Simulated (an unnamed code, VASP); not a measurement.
# Cross-check of TiTe2 between VASP and the unnamed code, part 2 of 2

Wanted: the spread between two codes on one cell, functional and k mesh. The cell is taken from a series of runs on this material, whose earlier steps may have relaxed, scaled, displaced or heated it; both programs get it as it stands.

VASP 6.6.1 and the unnamed code.

So far: Set-up; VASP: zone-centre phonons, LDA.

### Step 3. The unnamed code: zone-centre phonons, LDA

Level of this step: the unnamed code beside VASP: Kohn-Sham DFT, plane waves, LDA (unnamed code).

Unnamed-code runs on norm-conserving files, of PseudoDojo where its log says so.

The same cell, functional (in two slightly different forms), mesh and smearing now go to the unnamed code.

The input, input.yaml:

```yaml
crystal:
  lattice:
    - [3.6307034761, 0.0, 0.0]
    - [-1.815351738, 3.1442814439, 0.0]
    - [0.0, 0.0, 16.2999999993]
  atoms:
    - { symbol: Ti, position: [0.0, 0.0, 0.5] }
    - { symbol: Te, position: [0.3333333333, 0.6666666667, 0.6066004585] }
    - { symbol: Te, position: [0.6666666667, 0.3333333333, 0.3933995415] }
  periodic: [true, true, false]
kpoints:
  mp_grid: { grid: [12, 12, 1] }
hamiltonian:
  xc: lda
  pseudopotentials: { kind: nc, accuracy: standard }
scf:
  occupations: { method: gaussian, width: 0.27211 }
output:
  eigenvalues: true
basis:
  ecutwfc: 1034.033
phonons:
  method: dfpt
```

The run is started by

```console
$ dft run input.yaml --threads 16 --pin off --max-ram 32768MiB --backend cpu --events-out ev --progress --plain --runs-dir out
```

The program printed:

```text
Warning: crystal.periodic: the lattice vector that does not repeat stood 0.000° off the slab's normal, 16.300 Å along it as the deck builds it. The run solves the slab on a vector along the normal, 30.750 Å long, with every atom where it was (on the deck's vector they left 12.82 Å outside them, and the widest stretch free of ions among them is 1.74 Å). A fractional position that the run reports is one of the run's ce [...]
Warning: basis.ecutwfc = 1034.033 eV is below the records' recommended 1142.878222 eV, and the density's cutoff is lower with it unless basis.ecutrho_ratio is high enough to keep the records' density cutoff: compare with a run at a higher cutoff
Warning: crystal.symmetry: narrowed to the stabiliser of the run's FFT grids — unitary ops 12 → 6. A phonons.method: dfpt run fills in the rows of the dynamical matrix that it does not solve by its symmetry operations, which is exact only for operations that map its FFT grids onto themselves: filled in by any other, the frequencies could depend on the order in which like atoms are typed, or, by more than the grids' own error, on where the crystal sits among the grids' points. Excluded: 6 operations. The run can therefore solve more perturbations, solve them on more k-points, or both, and cost more. [rest of the remark cut]
crystal.periodic: the lattice vector that does not repeat stood 0.000° off the slab's normal, 16.300 Å along it as the deck builds it. The run solves the slab on a vector along the normal, 30.750 Å long, with every atom where it was (on the deck's vector they left 12.82 Å outside them, and the widest stretch free of ions among them is 1.74 Å). A fractional position that the run reports is one of the run's cell, which [...]
Engine: dft, aarch64-unknown-linux-gnu
Pseudopotentials: kind: nc
Pseudopotential: Ti, nc, valence charge 12, recommended cutoff 1142.878222 eV (normal), Ti.nc.paw (PseudoDojo's, or run here from an input of PseudoDojo's; its table is named by hamiltonian.pseudopotentials.accuracy)
Pseudopotential: Te, nc, valence charge 16, recommended cutoff 1120 eV (normal), Te.nc.paw (PseudoDojo's, or run here from an input of PseudoDojo's; its table is named by hamiltonian.pseudopotentials.accuracy)
Functional definition: SPW92
  exchange = slater_x
  correlation = pw_c
Crystal: 3 atoms, lattice volume = 351.045 Å³
Basis set: ecut = 1034.033 eV, 26681 PW (Γ), exchange–correlation on 80×80×648 points (8 copies of the dense FFT grid, shifted against one another)
Bands: 27, of which v1, the nominal top of the filled ones, is band 22 counted from 1 (21 counted from 0)
Symmetry: 12 space group operations
k-points: 43 of 144 (irreducible under 2 space group operations, time reversal used)
Non-local potential: Ti, projectors of the file, l = 0: 2, l = 1: 2, l = 2: 2
Non-local potential: Te, projectors of the file, l = 0: 3, l = 1: 2, l = 2: 2, l = 3: 2
Initial density: superposition of atomic densities (neutral atoms: chi_scale 0, normalization atom)
Initial wavefunctions: pseudopotential atomic-orbital guess
Functional: x = slater, c = lda
SCF iter   1: F=—  HF=-7307.759093 eV  |F-HF|=—  |Δ(HF+E_count)|=         —  Δρ=1.54e-2  dr2=2.45e0  ethr=3.10e-3  ⟨swp⟩=16.7  Hψ=9276  notcnv=0
preconditioner: auto → LDOS  [metal: Δε(μ)=0.124 eV  Ē_g=6.414 eV  σ=0.272 eV  W_gap=0.25  n_scr=18 (ndim 8)  ℏωp=7.9 eV  f_vac=0.746  D(μ)=1.50/eV (n_scr^D=8)  β→1.0]
SCF iter   2: F=—  HF=-7307.564832 eV  |F-HF|=—  |Δ(HF+E_count)|=   1.94e-1  Δρ=1.20e-2  dr2=2.32e0  ethr=3.10e-3  ⟨swp⟩=5.0  Hψ=3250  notcnv=0
SCF iter   3: F=—  HF=-7307.293645 eV  |F-HF|=—  |Δ(HF+E_count)|=   2.71e-1  Δρ=2.81e-3  dr2=1.79e-2  ethr=3.10e-3  ⟨swp⟩=3.1  Hψ=2095  notcnv=0
SCF iter   4: F=—  HF=-7307.287782 eV  |F-HF|=—  |Δ(HF+E_count)|=   5.86e-3  Δρ=6.23e-4  dr2=1.55e-3  ethr=4.08e-5  ⟨swp⟩=3.6  Hψ=2673  notcnv=0
SCF iter   5: F=—  HF=-7307.287653 eV  |F-HF|=—  |Δ(HF+E_count)|=   1.30e-4  Δρ=1.24e-4  dr2=2.35e-5  ethr=3.53e-6  ⟨swp⟩=3.5  Hψ=2736  notcnv=0
SCF iter   6: F=—  HF=-7307.287648 eV  |F-HF|=—  |Δ(HF+E_count)|=   4.15e-6  Δρ=4.52e-5  dr2=4.70e-6  ethr=5.34e-8  ⟨swp⟩=3.2  Hψ=2604  notcnv=0
SCF iter   7: F=—  HF=-7307.287653 eV  |F-HF|=—  |Δ(HF+E_count)|=   4.23e-6  Δρ=7.31e-6  dr2=9.73e-8  ethr=1.07e-8  ⟨swp⟩=3.2  Hψ=2553  notcnv=0
SCF iter   8: F=—  HF=-7307.287926 eV  |F-HF|=—  |Δ(HF+E_count)|=   2.74e-4  Δρ=1.65e-6  dr2=8.06e-9  ethr=2.21e-10  ⟨swp⟩=4.0  Hψ=2825  notcnv=0
SCF iter   9: F=—  HF=-7307.287926 eV  |F-HF|=—  |Δ(HF+E_count)|=   9.15e-9  Δρ=2.54e-7  dr2=1.07e-10  ethr=1.83e-11  ⟨swp⟩=3.3  Hψ=2548  notcnv=0
SCF iter  10: F=-7307.287926 eV  HF=-7307.287926 eV  |F-HF|=1.89e-10  |Δ(HF+E_count)|=   2.60e-9  Δρ=3.94e-8  dr2=8.40e-12  ethr=1.00e-12  ⟨swp⟩=19.2  Hψ=11183  notcnv=0
SCF 1 converged in 10 iterations: F = -7307.287926 eV  dr2 = 8.40e-12
DFPT response loops at Γ: preconditioner auto → none (partly filled bands, converged f_vac=0.751); β = 0.50; Broyden in place of MSR1
SCF converged after 10 iterations
Free energy (F): -7307.287926 eV
Harris-Foulkes:  -7307.287926 eV  (|F-HF|=1.89e-10)
Internal energy: -7307.234410 eV  (E = F + TS)
E sigma→0 (E₀):  -7307.261168 eV
Entropy (-TS):   -0.053516 eV (-17.839 meV/atom)
Fermi energy:    -5.042372 eV
--- Per-component energies (eV) ---
  E_band       = -1334.311042
  E_kinetic    = 3729.450428
  E_local      = -95471.718312  (includes V_loc(G=0)·N_el)
  E_nonlocal   = -1561.445767
  E_hartree    = 46526.280344
  E_xc         = -1552.801353
  E_vxc        = -1083.158607  (∫ρ·V_xc dr)
  E_ewald      = 41023.000250
  E_smearing   = -0.053516  (= −TS)
  E_closure    = 0.000000  (closes the sum)
  Σ components = -7307.287926   (vs F -7307.287926, Δ=0.00e0)
--- Band table (eV; the first three rows and the last of 43) ---
  k-point 0: bands = [... 18 lower, -6.4055, -6.4055, -4.6226, -4.5289, -4.5289, -3.5386, -3.5386, -1.2652, ... 1 higher]
  k-point 1: bands = [... 18 lower, -6.3913, -6.1857, -4.9858, -4.7395, -4.6104, -3.6643, -3.4175, -1.7878, ... 1 higher]
  k-point 2: bands = [... 18 lower, -6.3751, -6.2404, -5.9487, -5.1099, -4.6974, -3.6983, -3.3090, -2.4770, ... 1 higher]
  k-point 42: bands = [... 18 lower, -7.8062, -7.4234, -7.4109, -6.7140, -4.0436, -3.8833, -3.4096, -2.9100, ... 1 higher]
--- Phonons (Γ-DFPT): 6 representative perturbations + reference, on 43 of 144 k-points (Σ response iterations 33) ---
  ASR residual: 2.765e-4 → 0.000e0 eV/Å²; symmetrization residual: 2.687e-5 eV/Å²
  The last average, over the group as it would stand without the narrowing to the FFT grids, took up to 5.640e-6 eV/Å² of the zone centre's force constants
  ASR residual per site (eV/Å²): 2.77e-4 5.20e-5 4.80e-5
  Γ frequencies (cm⁻¹): 0.00 0.00 0.00 96.73 96.73 139.54 177.94 177.94 276.31
  non-analytic LO–TO correction: not included (Born effective charges unavailable; polar crystals: no LO–TO splitting at Γ)
```

Run time: 1.9 min. Hardware: 16 threads of Arm Neoverse V1, shared host; peak memory 6.6 GiB.

In the SCF lines HF is the Harris–Foulkes energy and dr2 the Hartree energy of the density residual, in eV; the loop may stop once dr2 is under the threshold and the program's other checks hold. Hψ counts applications of the Hamiltonian.

### Step 4. Side by side

Known differences besides the potentials themselves: the two LDA forms differ slightly; the unnamed code cuts the interaction across the vacuum, VASP repeats the sheet with a dipole correction (LDIPOL); the data sets hold 44 valence electrons in the unnamed code (on norm-conserving files, of PseudoDojo where its log says so) and 24 in VASP; the cutoff is 1034.03 eV in the unnamed code and 500 eV in VASP; VASP's log shows a relativistic correction to its local exchange, the unnamed code's none; the unnamed code's log warns that its cutoff lies below the recommended one. Total energies have different zeros and are not compared.

Both answers:

```csv
quantity,unnamed code,VASP,difference
frequency 9 of the sorted lists (cm⁻¹),276.3,498.6,-222.3
```

That frequency is where the two lists differ most. Here are all the zone-centre modes by rising frequency (cm⁻¹; imaginary ones negative). Three are rigid translations and should lie at zero:

```csv
program,modes
unnamed code,"0.0, 0.0, 0.0, 96.7, 96.7, 139.5, 177.9, 177.9, 276.3"
VASP,"-156.7, -0.2, -0.2, 97.1, 97.1, 139.8, 179.6, 179.6, 498.6"
```

Not compared: the zone-centre modes one by one (VASP has an acoustic mode far from zero). Where the cell holds vacuum, a pressure given here is an average over it and none of the material.

### Step 5. Summary of results

| Property | Result |
| --- | --- |
| difference in frequency 9 of the sorted lists (zone-centre phonons, LDA) | -222 cm⁻¹ |

**Reading.** The difference in frequency 9 of the sorted lists is -222 cm⁻¹ (zone-centre phonons, LDA). The data sets hold unlike numbers of valence electrons (44 in the unnamed code and 24 in VASP), so part of the differences may come from the potentials. What causes the difference of the zone-centre phonons, LDA pair stays open here; the unnamed code's own log doubts the convergence of this run. Such differences can come from data sets, numerical settings and the points named under the comparisons, not from the functional's error against experiment.

### A fault in the set-up: the dipole correction in a response run

The run discussed here is shown in an earlier part, not in this one.

The input of VASP's phonon run of TiTe2 at LDA combines linear response (IBRION = 8) with the dipole correction (LDIPOL). VASP doesn't warn of that, but in this version the combination can spoil the modes that move atoms along the normal. The modes show it: a free slab can be moved in any direction at no cost, so three of them must be zero, yet only two lie within 10 cm⁻¹ of zero.

The rerun leaves the dipole correction out. Changes to INCAR:

```diff
-LDIPOL = .TRUE.
-IDIPOL = 3
-DIPOL = 0.5 0.5 0.5
-LVHAR = .TRUE.
-KPAR = 2
+KPAR = 4
```

KPAR shares the k points among the ranks. Before and after:

| run | LDIPOL |
| --- | --- |
| first run | on |
| rerun | off |
| finite displacements | on |

The modes in cm⁻¹, with imaginary ones negative and each column sorted, so that a row need not be the same vibration throughout:

| no. | first run | rerun | finite displacements | unnamed code, unchanged |
| --- | --- | --- | --- | --- |
| 1 | -156.7 | -0.1 | -0.1 | 0.0 |
| 2 | -0.2 | -0.1 | 0.0 | 0.0 |
| 3 | -0.2 | 0.0 | 0.0 | 0.0 |
| 4 | 97.1 | 97.1 | 97.0 | 96.7 |
| 5 | 97.1 | 97.1 | 97.0 | 96.7 |
| 6 | 139.8 | 139.8 | 139.8 | 139.5 |
| 7 | 179.6 | 179.5 | 179.2 | 177.9 |
| 8 | 179.6 | 179.5 | 179.2 | 177.9 |
| 9 | 498.6 | 278.0 | 277.9 | 276.3 |

Finite displacements (IBRION = 6) are an independent check, and do work with the dipole correction. Row by row, the rerun and that check differ by at most 0.3 cm⁻¹. The first run was on 2 MPI ranks of Intel Xeon Platinum 8488C (Sapphire Rapids), shared host. The new runs used another build of VASP 6.6.1, on 4 MPI ranks of AMD EPYC (Zen 4) in a virtual machine, shared host.

Row by row, the first run and the rerun differ most at no. 1 (-156.7 against -0.1 cm⁻¹) and no. 9 (498.6 against 278.0 cm⁻¹). Row by row, the rerun and the unnamed code differ by at most 1.7 cm⁻¹. The new values replace the first ones. The other numbers above are still those of the first settings.

[Lines on the potential files, build, host, timing and source positions are cut from VASP's logs without a mark.]

[Logs are printed without paths, hosts, clocks, repeated set-up lines and the standing remarks that a program may print on its own settings, such as how far it seeks lower states.]

[Hosts, paths, dates, database ids (printed as entryN), source tags and the programs' standing remarks are cut or masked in the printed files.]

[VASP runs that did not converge can be left out without a line of their own.]
